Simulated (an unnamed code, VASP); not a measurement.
# Cross-check of Te2Mo between VASP and the unnamed code, part 3 of 3

Aim: how closely do two programs agree when they are given the same cell, functional and k mesh? The cell is taken from a series of runs on this material, whose earlier steps may have relaxed, scaled, displaced or heated it; both programs get it as it stands.

VASP 6.6.1 and the unnamed code.

So far: Starting point; the unnamed code: zone-centre phonons, PBEsol; VASP: zone-centre phonons, PBEsol.

## 3. VASP: zone-centre phonons, PBEsol (continued)

Level of this step: PBEsol, no spin polarisation; plane waves and PAW (Mo_sv, Te) (VASP).

Numbers of over 12 decimals in the logs are rounded to 6 here.

From OUTCAR (step 3):

```text
ion  position               nearest neighbor table
   1  0.000  0.000  0.329-   3 2.72   2 2.72   3 2.72   2 2.72   3 2.74   2 2.74
   2  0.329  0.659  0.389-   1 2.72   1 2.72   1 2.74
   3  0.671  0.341  0.268-   1 2.72   1 2.72   1 2.74

  LATTYP: Found a base centered orthorhombic cell.
 ALAT       =     3.4296028271
 B/A-ratio  =     1.8013328398
 C/A-ratio  =     8.8709980525

 Subroutine GETGRP returns: Found  4 space group operations
 (whereof  2 operations were pure point group operations)

The static configuration has the point symmetry C_1h.
 The point group associated with its full space group is C_2h.

 Found     64 irreducible k-points:

   k-points           NKPTS =     64   k-points in BZ     NKDIM =     64   number of bands    NBANDS=     19

   dimension x,y,z NGX =    28 NGY =   28 NGZ =  224
   dimension x,y,z NGXF=    56 NGYF=   56 NGZF=  448

   ENCUT  =  500.0 eV  36.75 Ry    6.06 a.u.   6.25  6.44 55.47*2*pi/ulx,y,z

   NELECT =      26.0000    total number of electrons

 k-points in reciprocal lattice and weights: Automatic mesh
   0.00000000  0.00000000  0.00000000       0.004
   0.06666667 -0.00000000  0.00000000       0.018
   0.13333333  0.00000000  0.00000000       0.018
   0.20000000  0.00000000  0.00000000       0.018
   0.26666667  0.00000000  0.00000000       0.018
   0.33333333  0.00000000  0.00000000       0.018
   0.40000000  0.00000000  0.00000000       0.018
   0.46666667  0.00000000  0.00000000       0.018
   0.00000000  0.06666667  0.00000000       0.009
[...]
0.00000000  0.46666667  0.00000000       0.009
   0.06666667  0.46666667  0.00000000       0.009

 dipolmoment           0.000000      0.000000      0.000000 electrons x Angstroem

 average (electrostatic) potential at core
       1 -83.1384       2 -95.8828       3 -95.8828

  Total        0.1139884     -2.1375653      0.0894215     -0.0000000     -0.0007234     -0.0000000
  in kB        0.5666347    -10.6258095      0.4445134     -0.0000000     -0.0035959     -0.0000000
  external PRESSURE =      -3.2048871 kB  Pullay stress =       0.0000000 kB

  energy-cutoff  :      500.00
  volume of cell :      322.31
      direct lattice vectors                 reciprocal lattice vectors
     3.429602827  0.000000000  0.000000000     0.291578953  0.161868449  0.000000000
    -1.714801414  3.088928100  0.000000000     0.000000000  0.323736898  0.000000000
     0.000000000  0.000000000 30.424000000     0.000000000  0.000000000  0.032868788

 POSITION                                       TOTAL-FORCE (eV/Angst)
 -----------------------------------------------------------------------------------
      0.00000      0.00000     10.00000         0.000000      0.000000      0.000000
      0.00000      2.03509     11.83256        -0.000000     -0.000409      0.026669
      1.71480      1.05384      8.16744         0.000000      0.000409     -0.026669
 -----------------------------------------------------------------------------------
    total drift:                               -0.000000      0.000001      0.000054

 Eigenvectors and eigenvalues of the dynamical matrix
 ----------------------------------------------------

   1 f  =   10.737470 THz    67.465515 2PiTHz  358.163454 cm-1    44.406589 meV
             X         Y         Z           dx          dy          dz
      0.000000  0.000000 10.000000    -0.000000   -0.014057    0.973264
      0.000000  2.035091 11.832559     0.000000    0.006158   -0.161994
      1.714801  1.053837  8.167441     0.000000    0.006158   -0.161994

   2 f  =    5.357365 THz    33.661315 2PiTHz  178.702450 cm-1    22.156270 meV
             X         Y         Z           dx          dy          dz
      0.000000  0.000000 10.000000     0.852845    0.000000    0.000000
      0.000000  2.035091 11.832559    -0.369226   -0.000000    0.000000
      1.714801  1.053837  8.167441    -0.369226   -0.000000    0.000000

   3 f  =    5.047444 THz    31.714023 2PiTHz  168.364594 cm-1    20.874540 meV
             X         Y         Z           dx          dy          dz
      0.000000  0.000000 10.000000     0.000000   -0.852483   -0.019133
      0.000000  2.035091 11.832559    -0.000000    0.369340   -0.006450
      1.714801  1.053837  8.167441    -0.000000    0.369340   -0.006450

   4 f  =    4.811597 THz    30.232158 2PiTHz  160.497610 cm-1    19.899159 meV
             X         Y         Z           dx          dy          dz
      0.000000  0.000000 10.000000    -0.000000    0.000000    0.000000
      0.000000  2.035091 11.832559    -0.000000   -0.024940    0.706667
      1.714801  1.053837  8.167441     0.000000    0.024940   -0.706667

   5 f  =    3.401288 THz    21.370921 2PiTHz  113.454744 cm-1    14.066589 meV
             X         Y         Z           dx          dy          dz
      0.000000  0.000000 10.000000    -0.000000   -0.000000   -0.000000
      0.000000  2.035091 11.832559     0.707107    0.000000    0.000000
      1.714801  1.053837  8.167441    -0.707107   -0.000000   -0.000000

   6 f  =    3.339743 THz    20.984227 2PiTHz  111.401848 cm-1    13.812063 meV
             X         Y         Z           dx          dy          dz
      0.000000  0.000000 10.000000    -0.000000    0.000000    0.000000
      0.000000  2.035091 11.832559     0.000000   -0.706667   -0.024940
      1.714801  1.053837  8.167441    -0.000000    0.706667    0.024940

   7 f/i=    0.001549 THz     0.009735 2PiTHz    0.051681 cm-1     0.006408 meV
             X         Y         Z           dx          dy          dz
      0.000000  0.000000 10.000000    -0.000000    0.522447   -0.000135
      0.000000  2.035091 11.832559    -0.000000    0.602930   -0.000156
      1.714801  1.053837  8.167441    -0.000000    0.602930   -0.000156

   8 f/i=    0.003421 THz     0.021497 2PiTHz    0.114122 cm-1     0.014149 meV
             X         Y         Z           dx          dy          dz
      0.000000  0.000000 10.000000     0.522164    0.000000   -0.000000
      0.000000  2.035091 11.832559     0.603052    0.000000   -0.000000
      1.714801  1.053837  8.167441     0.603052    0.000000   -0.000000

   9 f/i=    3.545877 THz    22.279401 2PiTHz  118.277718 cm-1    14.664561 meV
             X         Y         Z           dx          dy          dz
      0.000000  0.000000 10.000000     0.000000    0.011179   -0.228892
      0.000000  2.035091 11.832559    -0.000000   -0.005047   -0.688270
      1.714801  1.053837  8.167441    -0.000000   -0.005047   -0.688270

 ELASTIC MODULI CONTR FROM IONIC RELAXATION (kBar)
 Direction    XX          YY          ZZ          XY          YZ          ZX
 --------------------------------------------------------------------------------
 XX        -102.4055    -66.2133   -182.8471     -0.0000     68.0287      0.0000
 YY         -66.2133   -111.2867   -194.8854     -0.0000    -57.7227     -0.0000
 ZZ        -182.8471   -194.8854   -412.3018     -0.0000      7.5994      0.0000
 XY          -0.0000     -0.0000     -0.0000    -23.2147     -0.0000     61.3961
 YZ          68.0287    -57.7227      7.5994     -0.0000   -196.2648     -0.0000
 ZX           0.0000     -0.0000      0.0000     61.3961     -0.0000   -162.3749
 --------------------------------------------------------------------------------

 vacuum level on the upper side and lower side of the slab         2.986         2.986
```

This run has no spin polarisation, so a moment on Mo, if there is one, isn't seen. Energies printed during the response cycles are not total energies of the cell. The PAW data sets were made with PBE, which is usual practice but a small mismatch for other functionals.

## 4. Side by side

Known differences besides the potentials themselves: the unnamed code cuts the interaction across the vacuum, VASP repeats the sheet with a dipole correction (LDIPOL); the data sets hold 46 valence electrons in the unnamed code (on its PAW soft_1 files) and 26 in VASP; the cutoff is 420 eV in the unnamed code and 500 eV in VASP; the unnamed code makes its cores anew for this functional, VASP keeps those of its PBE data sets. Total energies have different zeros and are not compared.

The two programs side by side:

| quantity | unnamed code | VASP | difference |
| --- | --- | --- | --- |
| frequency 1 of the sorted lists (cm⁻¹) | 0.0 | -118.3 | +118.3 |

That frequency is where the two lists differ most. Here are all the zone-centre modes by rising frequency (cm⁻¹; imaginary ones negative). Three are rigid translations and should lie at zero:

| program | modes |
| --- | --- |
| unnamed code | 0.0, 0.0, 0.0, 111.3, 113.3, 160.0, 168.1, 178.5, 251.2 |
| VASP | -118.3, -0.1, -0.1, 111.4, 113.5, 160.5, 168.4, 178.7, 358.2 |

Not compared: the zone-centre modes one by one (VASP has an acoustic mode far from zero). Where the cell holds vacuum, a pressure given here is an average over it and none of the material.

## 5. What the set-up changes

Further runs change the set-up of one program: the unnamed code's method, potentials or start, or VASP's data sets, cutoff or form of LDA. The table gives that difference for each run.

```
                                                           run  frequency 1 of the sorted lists (cm⁻¹)
                                                      as above                                     118
VASP with the data sets Mo and Te_sv_GW and a cutoff of 600 eV                                     360
```

## 6. Summary of results

```json
{
 "difference in frequency 1 of the sorted lists (zone-centre phonons, PBEsol)": "118 cm⁻¹"
}
```

In words: The difference in frequency 1 of the sorted lists is 118 cm⁻¹ (zone-centre phonons, PBEsol). The data sets hold unlike numbers of valence electrons (46 in the unnamed code and 26 in VASP), so part of the differences may come from the potentials. Zone-centre phonons, PBEsol, VASP with the data sets Mo and Te_sv_GW and a cutoff of 600 eV: the difference in frequency 1 of the sorted lists goes from 118 to 360 cm⁻¹. Such differences can come from data sets, numerical settings and the points named under the comparisons, not from the functional's error against experiment.

## Correction: the dipole correction in a response run

The input of VASP's phonon run of Te2Mo at PBEsol with ENCUT = 500 combines linear response (IBRION = 8) with the dipole correction (LDIPOL). VASP doesn't warn of that, but in this version the combination can spoil the modes that move atoms along the normal. The modes show it: a free slab can be moved in any direction at no cost, so three of them must be zero, yet only two lie within 10 cm⁻¹ of zero.

The rerun leaves the dipole correction out. Changes to INCAR:

```diff
-LDIPOL = .TRUE.
-IDIPOL = 3
-DIPOL = 0.5 0.5 0.329
-LVHAR = .TRUE.
-KPAR = 2
+KPAR = 8
```

KPAR shares the k points among the ranks. The runs side by side:

| run | LDIPOL |
| --- | --- |
| first run | on |
| rerun | off |
| finite displacements | on |

The modes in cm⁻¹, with imaginary ones negative and each column sorted, so that a row need not be the same vibration throughout:

| no. | first run | rerun | finite displacements | unnamed code, unchanged |
| --- | --- | --- | --- | --- |
| 1 | -118.3 | -0.1 | -0.1 | 0.0 |
| 2 | -0.1 | -0.1 | 0.0 | 0.0 |
| 3 | -0.1 | 0.0 | 0.0 | 0.0 |
| 4 | 111.4 | 111.4 | 111.4 | 111.3 |
| 5 | 113.5 | 113.5 | 113.3 | 113.3 |
| 6 | 160.5 | 160.4 | 160.4 | 160.0 |
| 7 | 168.4 | 168.2 | 168.1 | 168.1 |
| 8 | 178.7 | 178.7 | 178.6 | 178.5 |
| 9 | 358.2 | 252.9 | 252.1 | 251.2 |

Finite displacements (IBRION = 6) are an independent check, and do work with the dipole correction. Row by row, the rerun and that check differ by at most 0.8 cm⁻¹. The first run was on 2 MPI ranks of Intel Xeon 6975P-C (Granite Rapids), shared host. The new runs used another build of VASP 6.6.1, on 8 MPI ranks of AMD EPYC (Zen 3) in a virtual machine, shared host.

The same test was made on these other runs of the study (modes are numbered from the lowest):

| run | quantity | first | rerun |
| --- | --- | --- | --- |
| PBEsol phonon run, Mo + Te_sv_GW | mode 1 (cm⁻¹) | -359.9 | -2.6 |
|  | mode 9 (cm⁻¹) | 589.1 | 251.0 |

The run with the data sets Mo and Te_sv_GW had the dipole correction on too, so the difference in frequency given for it above doesn't measure what the data sets change. Row by row, its rerun and the unnamed code differ most at no. 4 (104.5 against 111.3 cm⁻¹).

Row by row, the first run and the rerun differ most at no. 1 (-118.3 against -0.1 cm⁻¹) and no. 9 (358.2 against 252.9 cm⁻¹). Row by row, the rerun and the unnamed code differ by at most 1.7 cm⁻¹. The new values replace the first ones. Whatever else rests on the first run is still printed as it gave it, and may be off too.

[Lines on the potential files, build, host, timing and source positions are cut from VASP's logs without a mark.]

[Logs are printed without paths, hosts, clocks, repeated set-up lines and the standing remarks that a program may print on its own settings, such as how far it seeks lower states.]

[Hosts, paths, dates, database ids (printed as entryN), source tags and the programs' standing remarks are cut or masked in the printed files.]

[VASP runs that did not converge can be left out without a line of their own.]
